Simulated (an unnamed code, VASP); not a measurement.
# Ti2NF2 in two plane-wave programs

One calculation is typed for both programs; each brings its own data sets. How far apart do they land? The cell is taken from a series of runs on this material, whose earlier steps may have relaxed, scaled, displaced or heated it; both programs get it as it stands.

Program: the unnamed code. Level of theory: plane waves, with VASP 6.6.1 beside it; PBEsol. Results are calculated unless marked as measured.

### 1. The structure

The cell holds 5 atoms: 1 N, 2 Ti and 2 F. Cell: a = 3.015 Å, b = 3.015 Å, c = 33.200 Å, α = 90.0°, β = 90.0°, γ = 120.0°. Vacuum lies along c.

### 2. VASP: zone-centre phonons, PBEsol

Second derivatives magnify differences that forces hide, and they need a tight electronic threshold.

Lines of VASP's logs that name or quote its potential files are left out.

INCAR

```
SYSTEM = Ti2NF2
PREC = Accurate
ENCUT = 600
EDIFF = 1E-08
NELM = 120
ISMEAR = 1
SIGMA = 0.15
LREAL = .FALSE.
ALGO = Normal
GGA = PS
NBANDS = 27
LASPH = .TRUE.
LORBIT = 11
LWAVE = .FALSE.
LCHARG = .FALSE.
ISIF = 2
LDIPOL = .TRUE.
IDIPOL = 3
DIPOL = 0.5 0.5 0.301
LVHAR = .TRUE.
IBRION = 8
GGA_COMPAT = .FALSE.
NELMDL = -8
KPAR = 2
```

POSCAR

```
Ti2NF2
1.0
    3.0153097645      0.0000000000      0.0000000000
   -1.5076548823      2.6113348563      0.0000000000
    0.0000000000      0.0000000000     33.2000000000
N Ti F
1 2 2
Direct
    0.0000000000      0.0000000000      0.3012048193
    0.3333333333      0.6666666667      0.3332737916
    0.6666666667      0.3333333333      0.2691358470
    0.6666666667      0.3333333333      0.3705202690
    0.3333333333      0.6666666667      0.2318893696
```

KPOINTS

```
Automatic mesh
0
Gamma
18 18 1
0 0 0
```

Potentials, in the order of the species: N, Ti_sv and F (PBE family, release 64).

Started as:

```sh
$ mpirun -np 2 vasp_std
```

Numbers of over 12 decimals in the logs are rounded to 6 here.

Log:

```text
[banner, memory and clock lines left out]
running    2 mpi-ranks, on    1 nodes
 distrk:  each k-point on    1 cores,    2 groups
 distr:  one band on    1 cores,    1 groups

 POSCAR found type information on POSCAR N TiF
 POSCAR found :  3 types and       5 ions
|                                                                             |
|               ----> ADVICE to this user running VASP <----                  |
|                                                                             |
|     You enforced a specific xc type in the INCAR file but a different       |
|     [... a line on the potential file left out ...]
|     I HOPE YOU KNOW WHAT YOU ARE DOING!                                     |
|                                                                             |

 LDA part: xc-table for (Slater+PW92), standard interpolation
 POSCAR, INCAR and KPOINTS ok, starting setup
 FFT: planning ... GRIDC
 FFT: planning ... GRID_SOFT
 FFT: planning ... GRID
 WAVECAR not read
 entering main loop
       N       E                     dE             d eps       ncg     rms          rms(c)
DAV:   1     0.549315235153E+03    0.54932E+03   -0.22779E+04  2358   0.151E+03
DAV:   2     0.344945931735E+02   -0.51482E+03   -0.50627E+03  2540   0.433E+02
DAV:   3    -0.435709700783E+02   -0.78066E+02   -0.77487E+02  2847   0.173E+02
DAV:   4    -0.498003644901E+02   -0.62294E+01   -0.62122E+01  3393   0.464E+01
DAV:   5    -0.502412002638E+02   -0.44084E+00   -0.44079E+00  2894   0.821E+00
DAV:   6    -0.502541323421E+02   -0.12932E-01   -0.12932E-01  3201   0.181E+00
DAV:   7    -0.502546368436E+02   -0.50450E-03   -0.50450E-03  2876   0.262E-01
DAV:   8    -0.502546443492E+02   -0.75056E-05   -0.75053E-05  3273   0.423E-02    0.244E+01
DAV:   9    -0.422103321741E+02    0.80443E+01   -0.53046E+01  2702   0.661E+01    0.815E+00
DAV:  10    -0.421738456938E+02    0.36486E-01   -0.46067E+00  2821   0.169E+01    0.531E+00
DAV:  11    -0.421358350060E+02    0.38011E-01   -0.63404E-01  2350   0.478E+00    0.112E+00
DAV:  12    -0.421141768732E+02    0.21658E-01   -0.25051E-01  2854   0.256E+00    0.746E-01
DAV:  13    -0.421097142642E+02    0.44626E-02   -0.20146E-02  2585   0.141E+00    0.313E-01
DAV:  14    -0.421075814378E+02    0.21328E-02   -0.47003E-03  2403   0.413E-01    0.760E-02
[...]
DAV:  25    -0.421083862112E+02   -0.40959E-05   -0.14509E-07  2193   0.203E-03    0.197E-04
DAV:  26    -0.421083872137E+02   -0.10025E-05   -0.93163E-09  1788   0.705E-04    0.800E-05
DAV:  27    -0.421083878382E+02   -0.62445E-06   -0.69674E-09  1718   0.419E-04    0.644E-05
DAV:  28    -0.421083879633E+02   -0.12516E-06   -0.83744E-10  1400   0.194E-04    0.408E-05
DAV:  29    -0.421083880594E+02   -0.96101E-07   -0.35002E-10  1417   0.155E-04    0.294E-05
DAV:  30    -0.421083880861E+02   -0.26665E-07    0.14543E-10  1132   0.121E-04    0.190E-05
DAV:  31    -0.421083881055E+02   -0.19367E-07    0.15588E-10  1117   0.971E-05    0.216E-05
DAV:  32    -0.421083881063E+02   -0.87311E-09    0.25127E-10  1080   0.640E-05
   1 F= -.42108388E+02 E0= -.42107467E+02  d E =-.276400E-02
 Linear response reoptimize wavefunctions to high precision
DAV:   1    -0.421083881148E+02   -0.84920E-08    0.20414E-10  1200   0.619E-05
DAV:   2    -0.421083881148E+02    0.43656E-10    0.28004E-10  1077   0.322E-05
 Linear response DOF=           6
 Linear response progress:
  Degree of freedom:   1/  6
       N       E                     dE             d eps       ncg     rms          rms(c)
RMM:   1    -0.240386806741E+00   -0.24039E+00    0.45044E-02 11429   0.247E+00
RMM:   2    -0.226774729654E+00    0.13612E-01   -0.23553E-02  9409   0.753E-01    0.206E-01
RMM:   3    -0.228699217463E+00   -0.19245E-02   -0.77927E-03 11349   0.295E-01    0.116E-01
RMM:   4    -0.230196656860E+00   -0.14974E-02   -0.21563E-03 11439   0.165E-01    0.304E-02
RMM:   5    -0.230436654432E+00   -0.24000E-03   -0.48361E-04 12256   0.700E-02    0.101E-02
[...]
RMM:  11    -0.663990886611E+00   -0.17173E-04   -0.12780E-05 23362   0.755E-03    0.240E-04
RMM:  12    -0.663984346790E+00    0.65398E-05   -0.58054E-06 23048   0.469E-03    0.246E-04
RMM:  13    -0.663986959565E+00   -0.26128E-05   -0.42920E-06 23429   0.303E-03    0.212E-04
RMM:  14    -0.663986569025E+00    0.39054E-06   -0.29061E-06 23482   0.200E-03    0.270E-04
RMM:  15    -0.663987708486E+00   -0.11395E-05   -0.25027E-06 22997   0.139E-03    0.257E-04
RMM:  16    -0.663988015148E+00   -0.30666E-06   -0.18859E-06 23354   0.989E-04    0.274E-04
RMM:  17    -0.663988289285E+00   -0.27414E-06   -0.15559E-06 22376   0.756E-04    0.295E-04
 first order change of Fermi-energy  -0.29687E-04
 force on displaced ion       2 direction 1 : -13.559   0.005  -0.002
 Linear response progress:
  Degree of freedom:   4/  6
       N       E                     dE             d eps       ncg     rms          rms(c)
RMM:   1    -0.934662530991E+00   -0.93466E+00    0.75072E-01  2189   0.104E+02
RMM:   2    -0.906624523063E+00    0.28038E-01   -0.25658E-01  3374   0.460E+00    0.125E+00
RMM:   3    -0.121936270236E+01   -0.31274E+00   -0.49691E-01  3964   0.441E+00    0.467E+00
RMM:   4    -0.873318374535E+00    0.34604E+00   -0.17418E-01  3693   0.302E+00    0.533E-01
RMM:   5    -0.867226982859E+00    0.60914E-02   -0.35377E-02  4494   0.103E+00    0.141E-01
RMM:   6    -0.868260783936E+00   -0.10338E-02   -0.11137E-02  4663   0.402E-01    0.610E-02
RMM:   7    -0.869143737119E+00   -0.88295E-03   -0.35059E-03  4795   0.228E-01    0.358E-02
RMM:   8    -0.869827600167E+00   -0.68386E-03   -0.16268E-03  4691   0.134E-01    0.144E-02
RMM:   9    -0.870064350376E+00   -0.23675E-03   -0.89098E-04  4985   0.750E-02    0.850E-03
RMM:  10    -0.870293596643E+00   -0.22925E-03   -0.28274E-04  4821   0.458E-02    0.404E-03
RMM:  11    -0.870456267645E+00   -0.16267E-03   -0.13814E-04  4822   0.301E-02    0.204E-03
RMM:  12    -0.870501587107E+00   -0.45319E-04   -0.73831E-05  4899   0.189E-02    0.168E-03
RMM:  13    -0.870594232835E+00   -0.92646E-04   -0.20316E-05  4745   0.143E-02    0.926E-04
RMM:  14    -0.870628576622E+00   -0.34344E-04   -0.19495E-05  4897   0.951E-03    0.737E-04
[...]
RMM:  29    -0.870658721616E+00   -0.11245E-06   -0.15242E-07  4709   0.324E-04    0.308E-05
RMM:  30    -0.870658761876E+00   -0.40260E-07   -0.13841E-07  5027   0.298E-04    0.393E-05
RMM:  31    -0.870658809436E+00   -0.47560E-07   -0.69186E-08  4751   0.280E-04    0.502E-05
RMM:  32    -0.870658807842E+00    0.15932E-08   -0.11563E-07  4776   0.263E-04    0.533E-05
RMM:  33    -0.870658823616E+00   -0.15774E-07   -0.13026E-07  4754   0.250E-04    0.665E-05
RMM:  34    -0.870658863953E+00   -0.40337E-07   -0.33010E-07  4794   0.237E-04    0.750E-05
RMM:  35    -0.870658852445E+00    0.11509E-07    0.68986E-08  4516   0.226E-04    0.793E-05
RMM:  36    -0.870658858743E+00   -0.62981E-08    0.56983E-08  4529   0.218E-04    0.825E-05
 first order change of Fermi-energy   0.48531E+01
 force on displaced ion       2 direction 3 :   0.000  -0.000 -42.160
 Linear response progress:
  Degree of freedom:   5/  6
       N       E                     dE             d eps       ncg     rms          rms(c)
RMM:   1    -0.533987030410E+00   -0.53399E+00    0.44491E-01 18763   0.360E+00
RMM:   2    -0.517121657485E+00    0.16865E-01   -0.18672E-02 15462   0.800E-01    0.106E-01
RMM:   3    -0.518956302155E+00   -0.18346E-02   -0.30270E-03 19672   0.231E-01    0.634E-02
RMM:   4    -0.520230236101E+00   -0.12739E-02   -0.10202E-03 20338   0.111E-01    0.224E-02
RMM:   5    -0.520644500500E+00   -0.41426E-03   -0.25613E-04 21403   0.545E-02    0.613E-03
RMM:   6    -0.520632659741E+00    0.11841E-04   -0.70062E-05 20413   0.287E-02    0.967E-03
RMM:   7    -0.520617450168E+00    0.15210E-04   -0.22372E-05 20154   0.176E-02    0.173E-03
RMM:   8    -0.520616655326E+00    0.79484E-06   -0.11570E-05 22376   0.991E-03    0.661E-04
RMM:   9    -0.520617070233E+00   -0.41491E-06   -0.52267E-06 22200   0.560E-03    0.371E-04
RMM:  10    -0.520618572129E+00   -0.15019E-05   -0.41255E-06 23217   0.354E-03    0.251E-04
RMM:  11    -0.520619677110E+00   -0.11050E-05   -0.33730E-06 22522   0.235E-03    0.168E-04
RMM:  12    -0.520619088633E+00    0.58848E-06   -0.22957E-06 22218   0.166E-03    0.630E-05
RMM:  13    -0.520619310207E+00   -0.22157E-06   -0.19233E-06 23072   0.120E-03    0.614E-05
RMM:  14    -0.520619473495E+00   -0.16329E-06   -0.15262E-06 22158   0.903E-04    0.364E-05
[...]
RMM:  19    -0.520619622464E+00   -0.12182E-07   -0.72415E-07 22428   0.385E-04    0.313E-05
RMM:  20    -0.520619624779E+00   -0.23150E-08   -0.60599E-07 20224   0.361E-04    0.617E-05
RMM:  21    -0.520619645834E+00   -0.21055E-07   -0.61958E-07 19882   0.339E-04    0.503E-05
RMM:  22    -0.520619655225E+00   -0.93910E-08   -0.48843E-07 22995   0.306E-04    0.563E-05
RMM:  23    -0.520619662435E+00   -0.72103E-08   -0.51564E-07 22079   0.285E-04    0.670E-05
RMM:  24    -0.520619668227E+00   -0.57922E-08   -0.40497E-07 21285   0.270E-04    0.702E-05
RMM:  25    -0.520619674305E+00   -0.60780E-08   -0.44244E-07 23403   0.255E-04    0.771E-05
RMM:  26    -0.520619678992E+00   -0.46870E-08   -0.36629E-07 20876   0.252E-04    0.732E-05
 first order change of Fermi-energy   0.78334E-04
 force on displaced ion       4 direction 1 :  -4.304   0.001   0.001
 Linear response progress:
  Degree of freedom:   6/  6
       N       E                     dE             d eps       ncg     rms          rms(c)
RMM:   1    -0.743991413739E+00   -0.74399E+00   -0.12996E-01  5285   0.677E+00
RMM:   2    -0.577303227805E+00    0.16669E+00   -0.15481E-01  3495   0.250E+00    0.741E-01
RMM:   3    -0.683790515216E+00   -0.10649E+00   -0.19465E-01  4209   0.271E+00    0.277E+00
RMM:   4    -0.563797566256E+00    0.11999E+00   -0.81757E-02  3405   0.178E+00    0.323E-01
RMM:   5    -0.561186549287E+00    0.26110E-02   -0.10537E-02  3803   0.563E-01    0.577E-02
RMM:   6    -0.561443338793E+00   -0.25679E-03   -0.14129E-03  4328   0.172E-01    0.366E-02
RMM:   7    -0.561657945503E+00   -0.21461E-03   -0.38247E-04  4439   0.808E-02    0.327E-02
RMM:   8    -0.561696374961E+00   -0.38429E-04   -0.72776E-05  4178   0.524E-02    0.549E-03
RMM:   9    -0.561689473723E+00    0.69012E-05   -0.78590E-05  4992   0.249E-02    0.407E-03
RMM:  10    -0.561687239766E+00    0.22340E-05   -0.28533E-05  4737   0.138E-02    0.175E-03
RMM:  11    -0.561695344062E+00   -0.81043E-05   -0.13740E-05  4716   0.902E-03    0.932E-04
RMM:  12    -0.561700466644E+00   -0.51226E-05   -0.14184E-05  4995   0.582E-03    0.739E-04
RMM:  13    -0.561702444222E+00   -0.19776E-05   -0.31287E-06  4711   0.456E-03    0.640E-04
RMM:  14    -0.561705169950E+00   -0.27257E-05    0.70223E-07  4977   0.327E-03    0.285E-04
[...]
RMM:  21    -0.561702673445E+00    0.46069E-06   -0.65918E-07  4762   0.408E-04    0.999E-06
RMM:  22    -0.561702487385E+00    0.18606E-06   -0.22302E-07  5216   0.336E-04    0.167E-05
RMM:  23    -0.561702434365E+00    0.53020E-07   -0.60942E-07  5141   0.276E-04    0.197E-05
RMM:  24    -0.561702487658E+00   -0.53293E-07   -0.15201E-07  4955   0.246E-04    0.373E-05
RMM:  25    -0.561702390687E+00    0.96971E-07   -0.57288E-07  4624   0.242E-04    0.255E-05
RMM:  26    -0.561702363267E+00    0.27420E-07   -0.11024E-07  4969   0.217E-04    0.224E-05
RMM:  27    -0.561702360484E+00    0.27831E-08   -0.42214E-07  5131   0.201E-04    0.248E-05
RMM:  28    -0.561702365034E+00   -0.45493E-08   -0.79339E-08  5123   0.190E-04    0.294E-05
 first order change of Fermi-energy  -0.32552E+01
 force on displaced ion       4 direction 3 :  -0.000   0.000  -8.375
 Linear response finished
```

Hardware: 2 MPI ranks of AMD EPYC 9R45 (Zen 5), shared host.

### Correction: the dipole correction in a response run

The input of VASP's phonon run in step 2 combines linear response (IBRION = 8) with the dipole correction (LDIPOL). VASP doesn't warn of that, but in this version the combination can spoil the modes that move atoms along the normal. The modes show it: a free slab can be moved in any direction at no cost, so three of them must be zero, yet only two lie within 10 cm⁻¹ of zero.

The rerun leaves the dipole correction out. Changes to INCAR:

```diff
-LDIPOL = .TRUE.
-IDIPOL = 3
-DIPOL = 0.5 0.5 0.301
-LVHAR = .TRUE.
-KPAR = 2
+KPAR = 16
```

KPAR shares the k points among the ranks. Before and after:

| run | LDIPOL |
| --- | --- |
| first run | on |
| rerun | off |
| finite displacements | on |

The modes in cm⁻¹, with imaginary ones negative and each column sorted, so that a row need not be the same vibration throughout:

| no. | first run | rerun | finite displacements |
| --- | --- | --- | --- |
| 1 | -467.4 | -0.5 | -0.3 |
| 2 | -0.6 | -0.4 | -0.3 |
| 3 | -0.6 | -0.4 | -0.3 |
| 4 | 203.9 | 203.7 | 204.6 |
| 5 | 203.9 | 203.7 | 204.6 |
| 6 | 246.8 | 249.0 | 250.9 |
| 7 | 287.3 | 287.2 | 287.5 |
| 8 | 287.3 | 287.2 | 287.5 |
| 9 | 306.4 | 306.2 | 306.6 |
| 10 | 306.4 | 306.2 | 306.6 |
| 11 | 480.5 | 480.7 | 465.4 |
| 12 | 512.8 | 512.9 | 514.0 |
| 13 | 695.3 | 603.7 | 602.3 |
| 14 | 695.3 | 695.2 | 695.1 |
| 15 | 701.6 | 695.2 | 695.1 |

Finite displacements (IBRION = 6) are an independent check, and do work with the dipole correction. Row by row, the rerun and that check differ most at no. 11 (480.7 against 465.4 cm⁻¹). Where the two methods differ, the frequency stays in doubt. The first run was on 2 MPI ranks of AMD EPYC 9R45 (Zen 5), shared host. The new runs used another build of VASP 6.6.1, on 16 MPI ranks of AMD EPYC (Zen 5) in a virtual machine, shared host.

Row by row, the first run and the rerun differ most at no. 1 (-467.4 against -0.5 cm⁻¹) and no. 13 (695.3 against 603.7 cm⁻¹). The new values replace the first ones. The other numbers above are still those of the first settings.

(Continued in part 2 of 2.)

[Lines on the potential files, build, host, timing and source positions are cut from VASP's logs without a mark.]

[Logs are printed without paths, hosts, clocks, repeated set-up lines and the standing remarks that a program may print on its own settings, such as how far it seeks lower states.]

[Hosts, paths, dates, database ids (printed as entryN), source tags and the programs' standing remarks are cut or masked in the printed files.]

[VASP runs that did not converge can be left out without a line of their own.]
